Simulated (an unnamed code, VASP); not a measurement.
# WSeS in two plane-wave programs, part 2 of 2

Aim: how closely do two programs agree when they are given the same cell, functional and k mesh? Of the first pair: The structure shown is the end of the unnamed-code relaxation below.

VASP 6.6.1 and the unnamed code.

So far: Starting point; the unnamed code: relaxation, PBEsol; VASP: single point, PBEsol, relaxed cell, pair 1; Side by side.

## 5. The unnamed code: relaxation, PBEsol

Level of this step: the unnamed code beside VASP: Kohn-Sham DFT, plane waves, PBEsol (unnamed code).

The two programs are compared at the cell with which this relaxation starts, whose forces are those of its first step.

The structure compared here is the start of the unnamed-code relaxation; VASP solves that cell, so the two are compared at the walk's first step.

input.yaml

```yaml
crystal:
  lattice:
    - [3.3, 0.0, 0.0]
    - [-1.65, 2.85788, 0.0]
    - [0.0, 0.0, 20.0]
  atoms:
    - { symbol: W, position: [0.333333, 0.666667, 0.5] }
    - { symbol: S, position: [0.666667, 0.333333, 0.58] }
    - { symbol: Se, position: [0.666667, 0.333333, 0.415] }
  periodic: [true, true, false]
kpoints:
  mp_grid: { grid: [9, 9, 1] }
hamiltonian:
  xc: pbesol
  pseudopotentials: { kind: paw, paw: { folder: soft_1 }, xc_functional: pbe }
scf:
  occupations: { method: gaussian, width: 0.1 }
output:
  forces: true
  stress: true
  eigenvalues: true
relax:
  adjacent_minimum: "off"
  f_tol: 0.05
  max_steps: 80
  cell: { stress_2d_tol: 0.02 }
```

Run with:

```bash
dft run input.yaml --threads 4 --pin off --max-ram 16384MiB --backend cpu --events-out ev --progress --plain --runs-dir out
```

Numbers of over 12 decimals in the logs are rounded to 6 here.

Output:

```text
[...]
--- Band table (eV; the first three rows and the last of 12) ---
[...]
--- Relaxed structure (5 steps of the walk, 5 accepted, 1 SCFs on fresh bases) ---
[...]
cell:  # Å, volume = 270.7658 Å³
    - [3.206969, 0, 0]
    - [-1.603485, 2.777317, 0]
    - [0, 0, 30.4]
  atoms:
    - { symbol: W, position: [0.333333, 0.666667, 0.329747] }
    - { symbol: S, position: [0.666667, 0.333333, 0.380183] }
    - { symbol: Se, position: [0.666667, 0.333333, 0.273622] }
[key lines of the parts left out:]
SCF converged after 9 iterations
Free energy (F): -16568.886939 eV
Fermi energy:    -4.545493 eV
P = ½ c Tr σ = 0.0052 N/m
```

Run time: 19 s. Hardware: 4 threads of Arm Neoverse V1, shared host; peak memory 0.59 GiB.

## 6. VASP: single point, PBEsol, start cell, pair 2

The same cell, functional, mesh and smearing now go to VASP, with its own data sets.

INCAR

```
SYSTEM = WSeS
PREC = Accurate
ENCUT = 520
EDIFF = 1E-06
NELM = 120
ISMEAR = 0
SIGMA = 0.1
LREAL = .FALSE.
ALGO = Normal
GGA = PS
NBANDS = 15
LASPH = .TRUE.
LORBIT = 11
LWAVE = .FALSE.
LCHARG = .FALSE.
ISIF = 2
LDIPOL = .TRUE.
IDIPOL = 3
DIPOL = 0.5 0.5 0.328
LVHAR = .TRUE.
GGA_COMPAT = .FALSE.
EFERMI = MIDGAP
NELMDL = -8
KPAR = 2
```

POSCAR

```
WSeS
1.0
    3.2999980000      0.0000000000      0.0000000000
   -1.6499990000      2.8578820000      0.0000000000
    0.0000000000      0.0000000000     30.4000000000
W S Se
1 1 1
Direct
    0.3333333917      0.6666667833      0.3289473684
    0.6666667250      0.3333334500      0.3815789474
    0.6666667250      0.3333334500      0.2730263158
```

KPOINTS

```
Automatic mesh
0
Gamma
9 9 1
0 0 0
```

The projector-augmented-wave data sets are W, S and Se (PBE family, release 64).

Run with:

```bash
mpirun -np 2 vasp_std
```

Output:

```text
[banner, memory and clock lines left out]
running    2 mpi-ranks, on    1 nodes
[...]
[... a notice as in an earlier step ...]

 LDA part: xc-table for (Slater+PW92), standard interpolation
 POSCAR, INCAR and KPOINTS ok, starting setup
[...]
entering main loop
       N       E                     dE             d eps       ncg     rms          rms(c)
DAV:   1     0.136746409396E+03    0.13675E+03   -0.55099E+03   360   0.834E+02
DAV:   2    -0.698901666380E+01   -0.14374E+03   -0.13292E+03   619   0.157E+02
DAV:   3    -0.250749462596E+02   -0.18086E+02   -0.17948E+02   521   0.705E+01
DAV:   4    -0.254607336767E+02   -0.38579E+00   -0.38417E+00   466   0.131E+01
[...]
DAV:  24    -0.241010872706E+02   -0.51269E-05   -0.15324E-07   391   0.153E-03    0.441E-04
DAV:  25    -0.241010902974E+02   -0.30268E-05   -0.88801E-08   362   0.103E-03    0.858E-04
DAV:  26    -0.241010909466E+02   -0.64917E-06   -0.10833E-08   397   0.358E-04
   1 F= -.24101091E+02 E0= -.24101091E+02  d E =-.279860E-29
```

OUTCAR, selected parts (step 6):

```text
  Total       -3.9380251     -3.9380249     -3.7197553     -0.0000000      0.0000000      0.0000000
  in kB      -22.0068313    -22.0068297    -20.7870761     -0.0000000      0.0000000      0.0000000
  external PRESSURE =     -21.6002457 kB  Pullay stress =       0.0000000 kB

 POSITION                                       TOTAL-FORCE (eV/Angst)
 -----------------------------------------------------------------------------------
      0.00000      1.90525     10.00000         0.000000      0.000000      0.976005
      1.65000      0.95263     11.60000         0.000000     -0.000000     -1.624820
      1.65000      0.95263      8.30000        -0.000000     -0.000000      0.648815
 -----------------------------------------------------------------------------------
    total drift:                               -0.000000     -0.000305      0.000126

  FREE ENERGIE OF THE ION-ELECTRON SYSTEM (eV)
  ---------------------------------------------------
  free  energy   TOTEN  =       -24.1010909466 eV

  energy  without entropy=      -24.1010909466  energy(sigma->0) =      -24.10109095

[... 3 further parts left out ...]
[key lines of the parts left out:]
E-fermi :  -2.5395
```

The run ends at a pressure of -2.16 GPa, with forces up to 1.6 eV/Å.

## 7. Comparison

What differs besides the data sets and the points named for the pairs above, as far as they apply: the data sets hold 36 valence electrons in the unnamed code (on its PAW soft_1 files) and 18 in VASP; the unnamed code takes its cutoff from its data sets, VASP runs at 520 eV. Total energies have different zeros and are not compared.

Forces (eV/Å; atoms numbered as in POSCAR):

| atom | unnamed code x, y, z | VASP x, y, z |
| --- | --- | --- |
| W1 | 0.000, 0.000, 0.961 | 0.000, 0.000, 0.976 |
| S2 | 0.000, 0.000, -1.570 | 0.000, 0.000, -1.625 |
| Se3 | 0.000, 0.000, 0.609 | 0.000, 0.000, 0.649 |

The forces differ by 23 meV/Å r.m.s., which is 3.5 % of the r.m.s. force of 0.668 eV/Å (both taken over all components). Where the cell holds vacuum, a pressure given here is an average over it and none of the material.

## 8. Further runs

Further runs change the set-up of one program: the unnamed code's method, potentials or start, or VASP's data sets, cutoff or form of LDA. The table gives that difference for each run.

| run | r.m.s. force difference (meV/Å) |
| --- | --- |
| as above | 23 |
| VASP with the data sets W, S and Se_sv_GW and a cutoff of 620 eV | 35 |

## 9. The unnamed code: relaxation, PBEsol

This run makes the geometry at which the two programs are then compared.

The structure compared here is the end of the unnamed-code relaxation.

This is the run of step 5 again, met here at its other cell.

## 10. VASP: single point, PBEsol, relaxed cell, pair 3

The same cell, functional, mesh and smearing now go to VASP, with its own data sets.

INCAR is that of step 6.

POSCAR

```
WSeS
1.0
    3.2069693250      0.0000000000      0.0000000000
   -1.6034846625      2.7773169046      0.0000000000
    0.0000000000      0.0000000000     30.4000000000
W S Se
1 1 1
Direct
    0.3333333333      0.6666666667      0.3297472345
    0.6666666666      0.3333333334      0.3801834669
    0.6666666666      0.3333333334      0.2736219301
```

KPOINTS is that of step 6.

Run with:

```bash
mpirun -np 2 vasp_std
```

Output:

```text
[... set-up lines as in an earlier step ...]
 entering main loop
       N       E                     dE             d eps       ncg     rms          rms(c)
DAV:   1     0.137709052597E+03    0.13771E+03   -0.57035E+03   360   0.842E+02
DAV:   2    -0.751931683889E+01   -0.14523E+03   -0.13402E+03   598   0.159E+02
DAV:   3    -0.251059355712E+02   -0.17587E+02   -0.17430E+02   521   0.700E+01
DAV:   4    -0.254717448949E+02   -0.36581E+00   -0.36392E+00   480   0.127E+01
[...]
DAV:  25    -0.242762572779E+02   -0.24502E-05   -0.46977E-08   355   0.612E-04    0.315E-04
DAV:  26    -0.242762593670E+02   -0.20891E-05   -0.54231E-08   334   0.693E-04    0.157E-04
DAV:  27    -0.242762603199E+02   -0.95289E-06   -0.18593E-08   348   0.542E-04
   1 F= -.24276260E+02 E0= -.24276260E+02  d E =-.216162E-38
```

From OUTCAR (step 10):

```text
  Total       -0.1240022     -0.1240022     -0.0698256      0.0000000     -0.0000000      0.0000000
  in kB       -0.7337469     -0.7337469     -0.4131724      0.0000000     -0.0000000      0.0000000
  external PRESSURE =      -0.6268887 kB  Pullay stress =       0.0000000 kB

 POSITION                                       TOTAL-FORCE (eV/Angst)
 -----------------------------------------------------------------------------------
     -0.00000      1.85154     10.02432        -0.000000     -0.000000      0.010585
      1.60348      0.92577     11.55758        -0.000000     -0.000000     -0.021989
      1.60348      0.92577      8.31811         0.000000      0.000000      0.011404
 -----------------------------------------------------------------------------------
    total drift:                                0.000000     -0.000000      0.000208

  FREE ENERGIE OF THE ION-ELECTRON SYSTEM (eV)
  ---------------------------------------------------
  free  energy   TOTEN  =       -24.2762603199 eV

  energy  without entropy=      -24.2762603199  energy(sigma->0) =      -24.27626032

[... 2 parts as in an earlier step ...]

[... 1 further part left out ...]
[key lines of the parts left out:]
E-fermi :  -2.2974
```

The run ends at a pressure of -0.06 GPa, with forces up to 0.022 eV/Å.

## 11. Differences

What differs besides the data sets and the points named for the pairs above, as far as they apply: the data sets hold 36 valence electrons in the unnamed code (on its PAW soft_1 files) and 18 in VASP. Total energies have different zeros and are not compared.

Compared:

| quantity | unnamed code | VASP | difference |
| --- | --- | --- | --- |
| gap on the k mesh (eV) | 1.832 | 1.824 | +0.008 |

The largest component of a force difference here is 25 meV/Å. A gap on the mesh is an upper bound, since the band edges may lie between its points; neither run holds spin-orbit coupling, which can move the band edges of a compound of W. Where the cell holds vacuum, a pressure given here is an average over it and none of the material.

## 12. Summary of results

```
difference in gap on the k mesh (single point, PBEsol, relaxed cell, pair 1) : 0.0043 eV
r.m.s. force difference (single point, PBEsol, relaxed cell, pair 1)         : 10 meV/Å
r.m.s. force difference (single point, PBEsol, start cell, pair 2)           : 3.5 % of the r.m.s. force
difference in gap on the k mesh (single point, PBEsol, relaxed cell, pair 3) : 0.0081 eV
r.m.s. force difference (single point, PBEsol, relaxed cell, pair 3)         : 10 meV/Å
```

The r.m.s. force difference is 3.5 % of the r.m.s. force (single point, PBEsol, start cell, pair 2), beyond the 3 % picked in this series as the mark of a large difference. The data sets hold unlike numbers of valence electrons (36 in the unnamed code and 18 in VASP), so part of the differences may come from the potentials. Single point, PBEsol, start cell, pair 2, VASP with the data sets W, S and Se_sv_GW and a cutoff of 620 eV: r.m.s. force difference goes from 23 to 35 meV/Å. Pairs 1 and 3 hold one cell, so they aren't independent. 2 further pairs of this series are not shown here. Such differences can come from data sets, numerical settings and the points named under the comparisons, not from the functional's error against experiment.

[Lines on the potential files, build, host, timing and source positions are cut from VASP's logs without a mark.]

[Logs are printed without paths, hosts, clocks, repeated set-up lines and the standing remarks that a program may print on its own settings, such as how far it seeks lower states.]

[Hosts, paths, dates, database ids (printed as entryN), source tags and the programs' standing remarks are cut or masked in the printed files.]

[VASP runs that did not converge can be left out without a line of their own.]
